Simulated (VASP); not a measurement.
# A vacancy on the Si site in a supercell of SiC (Moissanite 3C), part 7 of 17

Wanted: what a vacancy on the Si site costs in SiC (Moissanite 3C) and how the lattice relaxes round it. The start is a cell from a database of measured crystal structures.

VASP 6.6.1, plane waves and PAW; the level of theory is named at each step.

So far. Step 9 (Perfect supercell, share of exact exchange, functional …): The run ends at a pressure of -0.73 GPa, with forces up to 0.041 eV/Å.

## (10) Defect, share of exact exchange, functional PBE, share of exact exchange 0

This step: PBE, spin-polarised, with small moments to start from; plane waves and PAW (Si, C) (VASP 6.6.1).

System of this step: Moissanite 3C. The cell holds 71 atoms: 35 Si and 36 C. Its edges and angles: a = 9.292 Å, b = 9.292 Å, c = 12.389 Å, α = 60.0°, β = 60.0°, γ = 60.0°. It derives from SiC (Moissanite 3C). Nearest the centre at fractional (0.000, 0.000, 0.000): C63 at 2.06 Å, C71 at 2.06 Å, C68 at 2.08 Å, C47 at 2.08 Å, Si28 at 3.07 Å, Si24 at 3.07 Å, Si3 at 3.08 Å, Si4 at 3.08 Å. The cell carries charge −1.

This cell carries charge -1, set by NELECT and balanced by a uniform background.

The input, INCAR:

```
SYSTEM = Si35C36
PREC = Normal
ENCUT = 400
EDIFF = 1E-04
NELM = 100
ISMEAR = 0
SIGMA = 0.05
LREAL = Auto
ALGO = Normal
GGA = PE
NELECT = 285
NBANDS = 192
ISPIN = 2
MAGMOM = 0 0 0 0 0 0 0 0 0 0 0 0 0 0 0 0 0 0 0 0 0 0 0 0 0 0 0 0 0 0 0 0 0 0 0 0 0 0 0 0 0 0 0 0 0 0 0.6 0 0 0 0 0 0 0 0 0 0 0 0 0 0 0 0.6 0 0 0 0 0.6 0 0 0.6
LORBIT = 11
LWAVE = .FALSE.
LCHARG = .FALSE.
ISYM = 0
```

The input, POSCAR:

```
Si35C36
1.0
    0.0000000000      6.5701792017      6.5701792017
    6.5701792017      0.0000000000      6.5701792017
    8.7602389356      8.7602389356      0.0000000000
Si C
35 36
Direct
    0.0005525422      0.0009235253      0.2479688240
    0.0001797771      0.0001178391      0.4998019732
    0.9997614272      0.9997488248      0.7519487489
    0.9999417537      0.3312273686      0.9998915579
    0.9998577822      0.3336013576      0.2498288217
    0.9997792455      0.3327073899      0.5008869114
    0.9996612036      0.3319278968      0.7516169046
    0.9998712092      0.6683817107      0.0001567691
    0.9997480340      0.6676922595      0.2491852195
    0.9997605402      0.6677122208      0.4992172326
    0.9992324262      0.6665057638      0.7506252572
    0.3311294154      0.0005668474      0.0003364494
    0.3335444727      0.0000090910      0.2498522660
    0.3326376236      0.9999180498      0.5007965076
    0.3327883673      0.9999658626      0.7505741412
    0.3335735556      0.3331935193      0.9999618249
    0.3333526099      0.3334867643      0.2499518402
    0.3332765590      0.3333545384      0.5001308413
    0.3330267263      0.3328057581      0.7505293791
    0.3308317218      0.6678562170      0.0005264034
    0.3331078798      0.6672384831      0.2494775564
    0.3331306832      0.6667039146      0.5001787151
    0.3328995601      0.6668737312      0.7506018322
    0.6691597112      0.0001803000      0.0003306336
    0.6673407760      0.0001735936      0.2492511137
    0.6679258537      0.9998886541      0.4989675009
    0.6670539252      0.9993594267      0.7502117602
    0.6695226692      0.3298688725      0.0002333034
    0.6671730097      0.3332614310      0.2493953862
    0.6667310501      0.3332298651      0.5000830009
    0.6671610541      0.3326439639      0.7506345647
    0.6673672399      0.6665521045      0.9995673623
    0.6669835687      0.6671361009      0.2495807316
    0.6667739649      0.6669115790      0.5000271028
    0.6671182525      0.6666919125      0.7500469279
    0.2499159963      0.2500529710      0.1876816392
    0.2498881639      0.2500442950      0.4375928832
    0.2503644022      0.2502093547      0.6871379500
    0.2502587732      0.2500977828      0.9377329059
    0.2497143369      0.5830533390      0.1878303292
    0.2502212959      0.5836361782      0.4371226987
    0.2499507612      0.5832861604      0.6877033022
    0.2501127094      0.5827131635      0.9378591437
    0.2501613782      0.9171587530      0.1874373078
    0.2501521099      0.9168354644      0.4374686165
    0.2498420014      0.9168188512      0.6876511511
    0.2748013102      0.9084026282      0.9315090117
    0.5828016834      0.2500226533      0.1877993036
    0.5836127621      0.2503211652      0.4370783864
    0.5834669174      0.2499474052      0.6875831288
    0.5830520430      0.2498806303      0.9378562972
    0.5832916728      0.5834969634      0.1874451373
    0.5833214480      0.5834242824      0.4374466718
    0.5832788480      0.5831757908      0.6877239073
    0.5835709759      0.5828470559      0.9375927907
    0.5828615205      0.9169176399      0.1877749519
    0.5815675830      0.9169975550      0.4384961242
    0.5855695803      0.9170009416      0.6855215038
    0.5836667048      0.9167579884      0.9376499275
    0.9170308328      0.2503577933      0.1874070828
    0.9168072829      0.2501572585      0.4374710129
    0.9169650070      0.2496165293      0.6877047456
    0.9097938135      0.2713539432      0.9322150855
    0.9167865408      0.5829384760      0.1877644087
    0.9168213288      0.5817216466      0.4384413127
    0.9172838056      0.5848378780      0.6857071235
    0.9173918037      0.5825370414      0.9380182674
    0.9083616384      0.9088057365      0.2055003535
    0.9178306482      0.9177110749      0.4367026223
    0.9172335796      0.9168976655      0.6863098690
    0.9095192001      0.9090045164      0.9325424912
```

The input, KPOINTS:

```
Automatic mesh
0
Gamma
1 1 1
0 0 0
```

Potentials, in the order of the species: Si and C (PBE family, release 64).

Command:

```console
$ export OMP_NUM_THREADS=5
$ mpirun -np 1 vasp_gam
```

What it wrote:

```text
[... set-up lines as in an earlier step ...]
 entering main loop
       N       E                     dE             d eps       ncg     rms          rms(c)
DAV:   1     0.143325548011E+04    0.14333E+04   -0.12716E+05   784   0.115E+03
DAV:   2    -0.424848083499E+03   -0.18581E+04   -0.17323E+04   984   0.258E+02
DAV:   3    -0.575606445754E+03   -0.15076E+03   -0.14856E+03   928   0.723E+01
DAV:   4    -0.579576167931E+03   -0.39697E+01   -0.39477E+01   912   0.129E+01
DAV:   5    -0.579695099866E+03   -0.11893E+00   -0.11872E+00   904   0.220E+00BRMIX: very serious problems
 the old and the new charge density differ
 old charge density:   284.00000 new  284.99999
    0.521E+01
DAV:   6    -0.515298108786E+03    0.64397E+02   -0.21401E+02   848   0.231E+01    0.232E+01
DAV:   7    -0.513329779029E+03    0.19683E+01   -0.18677E+01   936   0.734E+00    0.104E+01
DAV:   8    -0.513062750469E+03    0.26703E+00   -0.14002E+00   880   0.254E+00    0.383E+00
DAV:   9    -0.513115757702E+03   -0.53007E-01   -0.20824E-01   872   0.122E+00    0.123E+00
DAV:  10    -0.513126266999E+03   -0.10509E-01   -0.29542E-02   936   0.368E-01    0.433E-01
DAV:  11    -0.513128789323E+03   -0.25223E-02   -0.42219E-03   832   0.138E-01    0.248E-01
DAV:  12    -0.513130081423E+03   -0.12921E-02   -0.11941E-03   840   0.881E-02    0.899E-02
DAV:  13    -0.513130278748E+03   -0.19732E-03   -0.24467E-04   696   0.420E-02    0.372E-02
DAV:  14    -0.513130304232E+03   -0.25485E-04   -0.58855E-05   440   0.190E-02
   1 F= -.51313030E+03 E0= -.51313030E+03  d E =-.524385E-12  mag=     2.9999
```

The job ended after 24 s (1 × NVIDIA H100 80GB HBM3, 81559 MiB with 1 MPI rank of AMD EPYC 7R13 (Zen 3), card shared with another run, shared host; peak memory 1.9 GiB).

Parts of OUTCAR (step 10):

```text
NELECT = 285

 ion  position               nearest neighbor table
   1  0.001  0.001  0.248-  68 1.84  60 1.89  44 1.89  69 1.91  12 3.07   4 3.07  25 3.09   9 3.09
                            29 3.09  21 3.10   5 3.10  26 3.10  13 3.10  10 3.10   2 3.11
   2  0.000  0.000  0.500-  70 1.89  69 1.89  45 1.90  61 1.90  26 3.09  10 3.09  14 3.09   6 3.10
                            22 3.10  30 3.10  13 3.10   5 3.10  27 3.10  11 3.10   1 3.11   3 3.12
   3  1.000  1.000  0.752-  71 1.83  62 1.90  46 1.90  70 1.92  24 3.07   8 3.08   7 3.08  15 3.09
                            31 3.09  23 3.09   6 3.10  14 3.10  27 3.10  11 3.11   2 3.12
   4  1.000  0.331  1.000-  63 1.83  60 1.90  39 1.90  67 1.91   1 3.07   7 3.07  28 3.07  12 3.07
                            29 3.09  19 3.09  11 3.10  32 3.10   5 3.11  16 3.11   8 3.13
   5  1.000  0.334  0.250-  60 1.89  64 1.89  36 1.90  61 1.90  29 3.10  33 3.10   2 3.10  30 3.10
                            16 3.10  17 3.10   1 3.10   9 3.10  13 3.10   8 3.10   6 3.11   4 3.11
   6  1.000  0.333  0.501-  65 1.89  62 1.89  61 1.90  37 1.90  31 3.09  14 3.09   2 3.10  18 3.10
                            30 3.10  34 3.10   3 3.10   7 3.10  10 3.10  17 3.10   5 3.11   9 3.12
   7  1.000  0.332  0.752-  63 1.83  62 1.90  38 1.90  66 1.92  28 3.07   4 3.07   3 3.08  15 3.09
                            31 3.09  19 3.09  35 3.10  11 3.10   6 3.10  18 3.11  10 3.12
   8  1.000  0.668  0.000-  71 1.83  64 1.90  43 1.90  67 1.91  20 3.08   3 3.08  24 3.08   9 3.08
                            33 3.09  23 3.09  32 3.10   5 3.10  11 3.10  16 3.11   4 3.13
   9  1.000  0.668  0.249-  68 1.84  64 1.89  40 1.90  65 1.91  20 3.08   8 3.08  25 3.09  33 3.09
                             1 3.09  21 3.10  10 3.10   5 3.10  34 3.10  17 3.10   6 3.12
  10  1.000  0.668  0.499-  66 1.89  65 1.90  69 1.90  41 1.90  26 3.08  34 3.09   2 3.09  21 3.10
                             9 3.10  22 3.10  35 3.10   6 3.10  18 3.10   1 3.10  11 3.11   7 3.12
  11  0.999  0.667  0.751-  67 1.90  66 1.90  70 1.90  42 1.90  32 3.08  35 3.09  27 3.09   7 3.10
                            19 3.10   4 3.10  23 3.10  22 3.10   8 3.10   2 3.10  10 3.11   3 3.11
  12  0.331  0.001  0.000-  47 1.83  44 1.89  39 1.89  59 1.92   1 3.07   4 3.07  15 3.09  19 3.09
                            20 3.09  21 3.09  16 3.10  13 3.10  27 3.11  32 3.11  24 3.14
  13  0.334  0.000  0.250-  56 1.89  44 1.89  36 1.90  45 1.90  33 3.10  16 3.10  21 3.10   2 3.10
[...]
70  0.917  0.917  0.686-   2 1.89  27 1.90  11 1.90   3 1.92
  71  0.910  0.909  0.933-  24 1.83   8 1.83   3 1.83

   k-points           NKPTS =      1   k-points in BZ     NKDIM =      1   number of bands    NBANDS=    192

 E-fermi :   8.6592

 spin component 1
 k-point     1 :       0.0000    0.0000    0.0000
  band No.  band energies     occupation
    ...
    141       7.5537      1.00000
    142       8.0375      1.00000
    143       8.3843      1.00000
    144       8.4142      1.00000
    145      10.3006      0.00000
    146      10.3730      0.00000
    147      10.3749      0.00000
    148      10.4135      0.00000
    149      10.5537      0.00000
    150      10.5647      0.00000
    ...

 spin component 2
 k-point     1 :       0.0000    0.0000    0.0000
  band No.  band energies     occupation
    ...
    137       7.1187      1.00000
    138       7.1890      1.00000
    139       7.5983      1.00000
    140       7.6121      1.00000
    141       7.6149      1.00000
    142       9.0490      0.00000
    143       9.5231      0.00000
    144       9.5707      0.00000
    145      10.3168      0.00000
    146      10.3866      0.00000
    ...

  Total       10.0448683      9.8922351     11.5487294     -8.6949990      8.3277564      8.1743312
  in kB       21.2791585     20.9558188     24.4649544    -18.4195808     17.6416101     17.3165924
  external PRESSURE =      22.2333105 kB  Pullay stress =       0.0000000 kB

 POSITION                                       TOTAL-FORCE (eV/Angst)
 -----------------------------------------------------------------------------------
      2.17833      2.17590      0.00970        -0.151100     -0.115822      0.041498
      4.37916      4.37957      0.00196         0.010544      0.016131      0.043551
     13.15578     13.15586     13.13714        -0.196535     -0.153636      0.169408
     10.93551     15.32909      8.74602        -0.005961      0.193701      0.066188
      4.38038      8.75780      8.76107        -0.029119     -0.039904      0.030974
      6.57384     10.95662      8.75468        -0.074136     -0.043941      0.036725
      8.76517     13.15230      8.74878        -0.110005     -0.125294      0.152432
      4.39276      6.57071     10.96072        -0.094075      0.157993      0.006529
      6.56978      8.75145     10.95538        -0.022020      0.006984      0.053270
      8.76025     10.94187     10.95559        -0.065069     -0.031190      0.018946
     10.95472     13.14079     10.94420        -0.072243     -0.065952      0.090089
      0.00667      2.17853      2.17930        -0.088841      0.030938      0.058655
      2.18883      4.38021      2.19151        -0.049058     -0.038672      0.012167
     10.95674      6.57259      8.75513        -0.037292     -0.059532      0.023344
     13.14516      8.76169      8.75643        -0.058476      0.066279      0.048867
     10.94905     10.95154      4.38078        -0.006676     -0.042302      0.004704
      4.38071      4.37982      4.38125        -0.016961     -0.030906      0.038925
      6.57146      6.57095      4.37989        -0.027850     -0.028007      0.016096
      8.76141      8.76286      4.37464        -0.031057     -0.024926      0.032304
      4.39255      2.17824      6.56156        -0.081232      0.045682      0.110055
      6.56936      4.37406      6.57245        -0.051958     -0.029884      0.032215
      8.76205      6.57041      6.56909        -0.023892     -0.028867      0.015720
     10.95693      8.76266      6.56869        -0.036523     -0.016856      0.023161
      0.00408      4.39940      4.39768        -0.000907     -0.190050     -0.138926
[...]
-----------------------------------------------------------------------------------
    total drift:                               -0.017711     -0.049222     -0.018535

  FREE ENERGIE OF THE ION-ELECTRON SYSTEM (eV)
  ---------------------------------------------------
  free  energy   TOTEN  =      -513.1303042324 eV

  energy  without entropy=     -513.1303042324  energy(sigma->0) =     -513.13030423

 magnetization (x)
# of ion       s       p       d       tot
------------------------------------------
    1       -0.002  -0.005   0.000  -0.007
    2        0.000   0.006   0.000   0.006
    3       -0.002  -0.002   0.000  -0.004
    4       -0.002  -0.003   0.000  -0.005
    5       -0.000  -0.001   0.000  -0.001
    6        0.001   0.002   0.000   0.003
    7       -0.002  -0.004   0.000  -0.006
    8       -0.002  -0.002   0.000  -0.005
    9       -0.002  -0.004   0.000  -0.006
   10        0.001   0.001   0.000   0.001
   11       -0.000  -0.001   0.000  -0.001
   12       -0.002  -0.003   0.000  -0.006
   13       -0.000  -0.001   0.000  -0.001
   14        0.001   0.002   0.000   0.003
   15       -0.002  -0.004   0.000  -0.006
   16       -0.000  -0.001   0.000  -0.001
   17       -0.000  -0.000   0.000  -0.001
   18       -0.000  -0.000   0.000  -0.000
   19       -0.000   0.000   0.000   0.000
   20       -0.002  -0.003   0.000  -0.005
   21       -0.000   0.000   0.000   0.000
   22       -0.000   0.000   0.000   0.000
   23       -0.000   0.000   0.000   0.000
[...]
--------------------------------------------------
tot          0.090   1.464   0.000   1.554

[... 4 parts as in an earlier step ...]

[... 3 further parts left out ...]
```

This step gave:

```
electronic cycles                                 : 14
electrons                                         : 285
free energy (TOTEN)                               : -513.1303 eV
Fermi energy                                      : 8.659 eV
moment of the cell, from the last line of the log : 3.000 μB
gap on the k-mesh                                 : 0.6348 eV
least direct gap on the k-mesh                    : 0.6348 eV
```

Spin moment in the PAW sphere by element, in μB:

| element | atoms | mean | spread (r.m.s.) | least | largest |
| --- | --- | --- | --- | --- | --- |
| Si | 35 | -0.002 | 0.003 | -0.007 | 0.006 |
| C | 36 | 0.045 | 0.097 | -0.001 | 0.325 |

The atoms nearest the centre:

| atom | distance (Å) | spin moment in the PAW sphere (μB) |
| --- | --- | --- |
| C63 | 2.06 | 0.309 |
| C71 | 2.06 | 0.325 |
| C68 | 2.08 | 0.308 |
| C47 | 2.08 | 0.317 |
| Si28 | 3.07 | -0.005 |
| Si24 | 3.07 | -0.005 |
| Si3 | 3.08 | -0.004 |
| Si4 | 3.08 | -0.005 |
| Si1 | 3.08 | -0.007 |
| Si20 | 3.08 | -0.005 |
| Si7 | 3.08 | -0.006 |
| Si8 | 3.08 | -0.005 |
| Si12 | 3.08 | -0.006 |
| Si9 | 3.09 | -0.006 |

Force (size) by element, in eV/Å:

| element | atoms | mean | spread (r.m.s.) | least | largest |
| --- | --- | --- | --- | --- | --- |
| Si | 35 | 0.096 | 0.072 | 0.026 | 0.302 |
| C | 36 | 0.082 | 0.064 | 0.021 | 0.388 |

The atoms nearest the centre:

| atom | distance (Å) | force (eV/Å) |
| --- | --- | --- |
| C63 | 2.06 | 0.081, -0.069, 0.088 |
| C71 | 2.06 | -0.037, -0.036, -0.075 |
| C68 | 2.08 | 0.242, 0.253, -0.167 |
| C47 | 2.08 | -0.039, -0.005, 0.049 |
| Si28 | 3.07 | 0.153, -0.178, -0.020 |
| Si24 | 3.07 | -0.001, -0.190, -0.139 |
| Si3 | 3.08 | -0.197, -0.154, 0.169 |
| Si4 | 3.08 | -0.006, 0.194, 0.066 |
| Si1 | 3.08 | -0.151, -0.116, 0.041 |
| Si20 | 3.08 | -0.081, 0.046, 0.110 |
| Si7 | 3.08 | -0.110, -0.125, 0.152 |
| Si8 | 3.08 | -0.094, 0.158, 0.007 |
| Si12 | 3.08 | -0.089, 0.031, 0.059 |
| Si9 | 3.09 | -0.022, 0.007, 0.053 |

Energy at zero smearing: -513.13030 eV.

The run ends at a pressure of 2.22 GPa, with forces up to 0.39 eV/Å.

## A fault in the set-up: a supercell's Γ point misses the host's band edge

This part doesn't show the input or log of the main run discussed here.

The perfect supercell at PBE is run at the Γ point alone, like the defect. That samples only those points of the crystal's zone that fold onto Γ. The conduction minimum of cubic SiC lies at X, which doesn't, so the supercell's lowest empty level lies far above the true band edge. VASP doesn't warn of that.

Below, "first run" is the single point of SiC at PBE with ALGO = Normal, whose input and log are not printed here. The reruns take the primitive cell of the same crystal, on even meshes, which hold X. Changes from the first run's INCAR to the rerun's:

```diff
-LREAL = Auto
+LREAL = .FALSE.
-NBANDS = 194
+NBANDS = 8
```

The rerun's KPOINTS:

```
Automatic mesh
0
Gamma
8 8 8
0 0 0
```

Started by `mpirun -np 4 vasp_std`, the last run ends with:

```text
DAV:   9    -0.150644832410E+02   -0.27622E-03   -0.82353E-04  6424   0.240E-01    0.105E-01
DAV:  10    -0.150645948829E+02   -0.11164E-03   -0.21184E-04  5360   0.114E-01    0.219E-02
DAV:  11    -0.150645955235E+02   -0.64061E-06   -0.41430E-05  2320   0.400E-02
   1 F= -.15064596E+02 E0= -.15064596E+02  d E =-.189098E-15
```

The runs side by side:

| run | atoms | k mesh | gap (eV) | wall time |
| --- | --- | --- | --- | --- |
| first run | 72 | 1×1×1 | 2.55 | 15 s on a GPU |
| the same again | 72 | 1×1×1 | 2.55 | 24 s on 4 ranks |
| test | 2 | 6×6×6 | 1.37 | 2.7 s on 4 ranks |
| rerun | 2 | 8×8×8 | 1.37 | 5.4 s on 4 ranks |

The last two rows agree within 0.01 eV, so the tabulated values have converged to about that. The first run was on 1 × NVIDIA H100 80GB HBM3 (shared with other runs) with 1 MPI rank × 5 threads of AMD EPYC 7R13 (Zen 3), shared host. The later ones used another build of VASP 6.6.1, on AMD EPYC (Zen 4) in virtual machines on shared hosts.

The host's gap at this level is 1.37 eV, not 2.55 eV. So the mesh's error in the gap is 1.2 eV. Gaps above at Γ alone, and distances from the lowest empty level, don't refer to the true conduction band.

Both supercells were also run again at this level on a 2×2×1 mesh, which holds X. No denser mesh was tried for the defect. Its levels are counted from the perfect cell's valence top, with no alignment or charge correction:

| runs | k mesh | perfect cell's gap (eV) | defect cell's highest filled level (eV) | its lowest empty level (eV) | E(defect) - E(perfect) (eV) | moment (μB) | wall times, perfect and defect |
| --- | --- | --- | --- | --- | --- | --- | --- |
| first | 1×1×1 | 2.55 | 0.39 | 1.02 | 20.03 | 3.00 | 15 s on a GPU and 24 s on a GPU |
| again, moment free | 2×2×1 | 1.36 | no gap | no gap | 21.01 | 1.50 | 60 s on 4 ranks and 4 min on 4 ranks |
| again, NUPDOWN = 3 | 2×2×1 | 1.36 | 0.40 | 0.60 | 21.08 | 3.00 | 60 s on 4 ranks and 2.3 min on 4 ranks |

The isolated vacancy has a moment of 3 μB and a gap. With the moment free, this mesh doesn't give that state, so that row doesn't describe the isolated defect. The levels of an isolated defect wouldn't depend on the k point. That they move so far shows that this cell is too small for the vacancy, so none of these rows is a converged value for it.

[end of part 7 of 17]

[Lines on the potential files, build, host, timing and source positions are cut from VASP's logs without a mark.]

[Logs are printed without paths, hosts, clocks, repeated set-up lines and the standing remarks that a program may print on its own settings, such as how far it seeks lower states.]

[Hosts, paths, dates, database ids (printed as entryN), source tags and the programs' standing remarks are cut or masked in the printed files.]

[In band tables of VASP the shares of atoms and orbitals are scaled to a sum of 1 inside the atoms' spheres.]

[Runs that stopped without an error message from VASP are left out.]
